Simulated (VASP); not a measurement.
# Al8N in VASP: relaxation of the atoms with PBE

Aim: the relaxation of the atoms of Al8N with PBE.

All numbers are computed with VASP 6.6.1; they aren't measurements. Logs are shortened: lines on timing, memory, paths and dates and some standing lists are left out, and cuts for length are marked.

### 1 The cell of the first run

The cell holds a slab with vacuum, 9 atoms: a = 2.854 Å, b = 2.854 Å, c = 31.975 Å, α = 90.00°, β = 90.00°, γ = 120.00°.

### 2 Relaxation of the atoms, PBE

Contents of INCAR:

```
PREC = Accurate
ENCUT = 520
EDIFF = 1E-6
ISMEAR = 0
SIGMA = 0.1
LREAL = F
LASPH = T
NELM = 100
ALGO = Normal
ISIF = 2
LWAVE = F
LCHARG = F
LDIPOL = T
IDIPOL = 3
DIPOL = 0.5 0.5 0.416
GGA = PE
IBRION = 2
NSW = 36
EDIFFG = -0.025
```

Contents of KPOINTS:

```
regular mesh
0
Gamma
  9 9 1
```

Contents of POSCAR:

```
Al8N
1.0
    2.8535431553      0.0000000000      0.0000000000
   -1.4267715776      2.4712408633      0.0000000000
    0.0000000000      0.0000000000     31.9749291745
Al N
8 1
Selective dynamics
Direct
    0.3333333333      0.6666666667      0.1250980097  F F F
    0.0000000000      0.0000000000      0.1984481219  F F F
    0.6666666667      0.3333333333      0.2717982342  F F F
    0.0000000000      0.0000000000      0.3451483464  F F F
    0.3333333333      0.6666666667      0.4179223923  F F F
    0.0000000000      0.0000000000      0.4916598226  F F F
    0.6666666667      0.3333333333      0.5654146322  F F F
    0.0000000000      0.0000000000      0.6403432221  F F F
    0.1666666667      0.3333333333      0.6880077390  F F T
```

Potentials or basis: VASP PAW PBE potentials, release 64 (Al, N).

Run with:

```bash
$ cat potpaw_PBE.64/Al/POTCAR potpaw_PBE.64/N/POTCAR > POTCAR
$ mpirun -np 1 vasp_std > vasp.out
```

OUTCAR:

```text
PREC = Accurate
   ENCUT = 520
   EDIFF = 1E-6
   ISMEAR = 0
   LREAL = F
   LASPH = T
   NELM = 100
   ISIF = 2
   GGA = PE
   IBRION = 2
   NSW = 36
   EDIFFG = -0.025

 ion  position               nearest neighbor table
   1  0.333  0.667  0.125-   2 2.87   2 2.87   2 2.87
   2  0.000  0.000  0.198-   1 2.87   1 2.87   1 2.87   3 2.87   3 2.87   3 2.87
   3  0.667  0.333  0.272-   4 2.87   4 2.87   4 2.87   2 2.87   2 2.87   2 2.87
   4  0.000  0.000  0.345-   5 2.85   5 2.85   5 2.85   3 2.87   3 2.87   3 2.87
   5  0.333  0.667  0.418-   4 2.85   4 2.85   4 2.85   6 2.88   6 2.88   6 2.88
   6  0.000  0.000  0.492-   5 2.88   5 2.88   5 2.88   7 2.88   7 2.88   7 2.88
   7  0.667  0.333  0.565-   6 2.88   6 2.88   6 2.88   8 2.91   8 2.91   8 2.91
   8  0.000  0.000  0.640-   9 1.73   7 2.91   7 2.91   7 2.91
   9  0.167  0.333  0.688-   8 1.73

  LATTYP: Found a hexagonal cell.
 ALAT       =     2.8535431553
 C/A-ratio  =    11.2053427736

  Lattice vectors:

 A1 = (   2.8535431553,   0.0000000000,   0.0000000000)
 A2 = (  -1.4267715776,   2.4712408633,   0.0000000000)
 A3 = (   0.0000000000,   0.0000000000,  31.9749291745)

Analysis of symmetry for initial positions (statically):
=====================================================================
 Subroutine PRICEL returns:
 Original cell was already a primitive cell.

 Routine SETGRP: Setting up the symmetry group for a
 hexagonal supercell.

 Subroutine GETGRP returns: Found  2 space group operations
 (whereof  2 operations were pure point group operations)
 out of a pool of 24 trial point group operations.

The static configuration has the point symmetry C_1h.

Analysis of symmetry for dynamics (positions and initial velocities):
=====================================================================
 Subroutine PRICEL returns:
 Original cell was already a primitive cell.

 Routine SETGRP: Setting up the symmetry group for a
 hexagonal supercell.

 Subroutine GETGRP returns: Found  2 space group operations
 (whereof  2 operations were pure point group operations)
 out of a pool of 24 trial point group operations.

The dynamic configuration has the point symmetry C_1h.

Analysis of constrained symmetry for selective dynamics:
=====================================================================
 Subroutine PRICEL returns:
 Original cell was already a primitive cell.

[... 135 lines left out ...]
   ISMEAR =     0;   SIGMA  =   0.10  broadening in eV -4-tet -1-fermi 0-gaus
   EFERMI_NEDOS =   21; number of points for ismear=-14 and -15
   IALGO  =     38    algorithm
   IMIX   =      4    mixing-type and parameters
     AMIX     =   0.40;   BMIX     =  1.00
     AMIX_MAG =   1.60;   BMIX_MAG =  1.00
  volume/ion in A,a.u.               =      25.05       169.07
  Fermi-wavevector in a.u.,A,eV,Ry     =   0.826363  1.561601  9.291101  0.682877
  Thomas-Fermi vector in A             =   1.938382
   LORBIT       =      0    0 simple, 1 ext, 2 COOP (PROOUT), +10 PAW based schemes
   GGA     = PE    functional components
   LHFCALC =     F    Hartree Fock is set to
   AEXX    =    0.0000 exact exchange contribution
   IVDW    =     0    specifies the selected vdW correction
   LEPSILON=     F    determine dielectric tensor
   LRPA    =     F    only Hartree local field effects (RPA)
 conjugate gradient relaxation of ions
 non-spin polarized calculation
 Gauss-broadening in eV      SIGMA  =   0.10
  energy-cutoff  :      520.00
  volume of cell :      225.48
 maximum number of plane-waves:      6109
 NGX is ok and might be reduce to    24
   NGX = 11   NGY = 11   NGZ =119

 dipolmoment           0.000000      0.000000     -0.038205 electrons x Angstroem

--------------------------------------- Ionic step        1  -------------------------------------------

 number of electron      28.9999999 magnetization

 Free energy of the ion-electron system (eV)
  ---------------------------------------------------
  ext. energy  EPLUGINS =         0.00000000
  ---------------------------------------------------
  free energy    TOTEN  =       -34.42322079 eV

  energy without entropy =      -34.39420986  energy(sigma->0) =      -34.40871533

------------------------ aborting loop because EDIFF is reached ----------------------------------------

  FORCE on cell =-STRESS in cart. coord.  units (eV):
  Direction    XX          YY          ZZ          XY          YZ          ZX
  --------------------------------------------------------------------------------------
  -------------------------------------------------------------------------------------
  Total       -1.3245952     -0.3174203      0.9486873     -0.0000000      3.4072474      0.0000000
  in kB       -9.4120589     -2.2554653      6.7410035     -0.0000000     24.2105767      0.0000000
  external PRESSURE =      -1.6421736 kB  Pullay stress =       0.0000000 kB
[... 73 lines left out ...]
--------------------------------------- Ionic step        3  -------------------------------------------

 number of electron      28.9999999 magnetization

 dipolmoment           0.000000      0.000000      0.166852 electrons x Angstroem

 Free energy of the ion-electron system (eV)
  ---------------------------------------------------
  ext. energy  EPLUGINS =         0.00000000
  ---------------------------------------------------
  free energy    TOTEN  =       -34.44261894 eV

  energy without entropy =      -34.41561879  energy(sigma->0) =      -34.42911886

 E-fermi :   2.3560     XC(G=0):  -6.8996

 val. band max:        2.3398397177   @ k =   0.2222   0.2222   0.0000
 cond. band min:       2.3634408808   @ k =   0.4444   0.0000   0.0000
 fundamental gap:      0.0236011630
 Fermi energy:         2.3560440922

 k-point     1 :       0.0000    0.0000    0.0000
  band No.  band energies     occupation
      1     -11.9060      2.00000
      2      -8.6555      2.00000
      3      -8.3221      2.00000
      4      -7.8241      2.00000
      5      -7.0819      2.00000
      6      -6.2160      2.00000
[... 505 lines left out ...]
      6      -1.2110      2.00000
[... 11 lines left out ...]
     18       2.3861      0.67106
     19       2.8408      0.00000

 [... further k-points ...]

------------------------ aborting loop because EDIFF is reached ----------------------------------------

 vacuum level on the upper side and lower side of the slab       (xc-potential included)         2.098        -2.195

  FORCE on cell =-STRESS in cart. coord.  units (eV):
  Direction    XX          YY          ZZ          XY          YZ          ZX
  --------------------------------------------------------------------------------------
  -------------------------------------------------------------------------------------
  Total       -1.4574714     -0.9290092     -0.3114950     -0.0000000      2.5800799      0.0000000
  in kB      -10.3562257     -6.6011788     -2.2133625     -0.0000000     18.3330456      0.0000000
  external PRESSURE =      -6.3902556 kB  Pullay stress =       0.0000000 kB
[... 24 lines left out ...]
  FREE ENERGIE OF THE ION-ELECTRON SYSTEM (eV)
  ---------------------------------------------------
  free  energy   TOTEN  =       -34.4426189372 eV

  energy  without entropy=      -34.4156187902  energy(sigma->0) =      -34.42911886

 reached required accuracy - stopping structural energy minimisation

 vacuum level on the upper side and lower side of the slab        10.679         6.325
```

CONTCAR:

```text
Al8N
   1.00000000000000
     2.8535431553000001    0.0000000000000000    0.0000000000000000
    -1.4267715776000001    2.4712408632999998    0.0000000000000000
     0.0000000000000000    0.0000000000000000   31.9749291745000015
  Al              N
     8     1
Selective dynamics
Direct
     0.3333333332999970    0.6666666667000030    0.1250980096999967   F   F   F
     0.0000000000000000    0.0000000000000000    0.1984481219000003   F   F   F
     0.6666666667000030    0.3333333332999970    0.2717982341999985   F   F   F
     0.0000000000000000    0.0000000000000000    0.3451483464000020   F   F   F
     0.3333333332999970    0.6666666667000030    0.4179223922999995   F   F   F
     0.0000000000000000    0.0000000000000000    0.4916598225999991   F   F   F
     0.6666666667000030    0.3333333332999970    0.5654146322000031   F   F   F
     0.0000000000000000    0.0000000000000000    0.6403432221000003   F   F   F
     0.1666666667000030    0.3333333332999970    0.6895310874468044   F   F   T

  0.00000000E+00  0.00000000E+00  0.00000000E+00
  0.00000000E+00  0.00000000E+00  0.00000000E+00
  0.00000000E+00  0.00000000E+00  0.00000000E+00
  0.00000000E+00  0.00000000E+00  0.00000000E+00
  0.00000000E+00  0.00000000E+00  0.00000000E+00
  0.00000000E+00  0.00000000E+00  0.00000000E+00
  0.00000000E+00  0.00000000E+00  0.00000000E+00
  0.00000000E+00  0.00000000E+00  0.00000000E+00
  0.00000000E+00  0.00000000E+00  0.00000000E+00
```

Wall time 6 min (1 thread of Intel Xeon 6975P-C (Granite Rapids), shared host); peak memory 0.42 GiB.

What came out:

```yaml
Free_energy: -34.4426 eV
Energy_gained_by_relaxing: 2.2 meV/atom
Ionic_steps: 3
```

Step by step:
```csv
step,energy change (eV),largest force on free atoms (eV/Å),pressure (GPa)
1,0.0000,0.8352,-0.16
2,-0.0189,0.1293,-0.57
3,-0.0194,0.0107,-0.64
```

Final structure:
```yaml
crystal:
  lattice:
    - [2.85354, 0.00000, 0.00000]
    - [-1.42677, 2.47124, 0.00000]
    - [0.00000, 0.00000, 31.97493]
  atoms:
    - { symbol: Al, position: [0.33333, 0.66667, 0.12510] }
    - { symbol: Al, position: [0.00000, 0.00000, 0.19845] }
    - { symbol: Al, position: [0.66667, 0.33333, 0.27180] }
    - { symbol: Al, position: [0.00000, 0.00000, 0.34515] }
    - { symbol: Al, position: [0.33333, 0.66667, 0.41792] }
    - { symbol: Al, position: [0.00000, 0.00000, 0.49166] }
    - { symbol: Al, position: [0.66667, 0.33333, 0.56541] }
    - { symbol: Al, position: [0.00000, 0.00000, 0.64034] }
    - { symbol: N, position: [0.16667, 0.33333, 0.68953] }
```

Levels at points of the mesh, in eV from the Fermi level:
```csv
k point,band 11,band 12,band 13,band 14,band 15,band 16,band 17,band 18
"(0.00, 0.00, 0.00)",-2.25,-0.91,0.52,1.11,1.19,2.29,3.64,4.69
```

Caveat: the highest band isn't always empty, so the run may have too few bands.

A second look at the settings:

The output of the VASP run above holds a warning:

```
Your highest band is occupied at some k-points! Unless you are
performing a calculation for an insulator or semiconductor, without
unoccupied bands, you have included TOO FEW BANDS!! Please increase
the parameter NBANDS in file INCAR to ensure that the highest band
is unoccupied at all k-points. It is always recommended to include
a few unoccupied bands to accelerate the convergence of
molecular-dynamics runs (even for insulators or semiconductors),
since the presence of unoccupied bands improves wavefunction
prediction and helps to suppress 'band-crossings'.
```

With 19 bands the highest one wasn't always empty. A run without an empty band can't tell whether further states should be occupied, and if they should, its results are off.

So the calculation was run again with this line in the INCAR, and nothing else changed:

```
NBANDS = 27
```

The warning no longer appears.

|  | first run | second run |
| --- | --- | --- |
| energy per atom, σ → 0 (eV) | -3.8255 | -3.8260 |
| pressure (GPa) | -0.64 | -0.67 |

Here the values hardly move, which could only be known by checking.

Both runs used VASP 6.6.1, the later one in a build with local bug fixes. The second took 11 min on one core of an Intel Xeon 6975P-C, on a shared host.
